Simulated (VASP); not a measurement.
The system is MgO.

```xyz
2
Lattice="0.0000 2.0796 2.0796 2.0796 0.0000 2.0796 2.0796 2.0796 0.0000" Properties=species:S:1:pos:R:3 pbc="T T T"
Mg    0.0000    0.0000    0.0000
O     2.0796    2.0796    2.0796
```

Base run:

* Program: VASP 6.6.1
* Functional: LDA
* Potentials or basis: VASP PAW LDA potentials, release 64 (Mg, O)
* Cutoff: 520 eV
* k mesh: 10 × 10 × 10
* Occupations: gaussian, width 0.01 eV
* Spin: no spin polarisation

Its results: band gap on the k mesh 5.04 eV, direct; pressure -1.7 GPa.

Problem. The run is repeated on the same cell with these changes: potentials or basis from VASP PAW LDA potentials, release 64 (Mg, O) to VASP PAW LDA potentials, release 64 (Mg_sv, O); cutoff from 520 eV to 600 eV; further incar settings from ALGO = Normal; EDIFF = 1e-06; NBANDS = 11 to ALGO = Normal; EDIFF = 1e-06; NBANDS = 15; valence electrons from 8 to 16. What comes out?

Solution. Band gap on the k mesh 5.06 eV, direct; pressure 0.4 GPa.

Caveats: the cutoff is under 1.25 times the usual one of these potentials, so pressure, stress and relaxed cells hold a basis-set (Pulay) error (some runs).


A closer look at the VASP input:

There is a fault in the input of one of the VASP runs behind these results (MgO, LDA, 10×10×10 mesh, Mg_sv). ENCUT = 600 eV leaves little margin over the default cutoff (ENMAX) of the Mg_sv potential. An incomplete basis shows most in the stress, where it acts as a false pressure (Pulay stress), and so also in a relaxed cell. The usual choice for stresses is about 1.3 times the largest ENMAX.

So the calculation was run again with this line in the INCAR, and nothing else changed:

```
ENCUT = 650
```

|  | first run | second run |
| --- | --- | --- |
| pressure (GPa) | 0.39 | 0.01 |
| gap on the k mesh (eV) | 5.06 | 5.06 |

With the change the pressure falls by 0.38 GPa. As far as this setting goes, the second run's values are the better ones. The other settings and the input cell are as before, and weren't tested.

Both runs used VASP 6.6.1, the later one in a build with local bug fixes that don't change this comparison. The second took 6 s on one core of an Intel Xeon 6975P-C, on a shared host.

Launch command of the runs:

```sh
mpirun -np 1 vasp_std > vasp.out
```
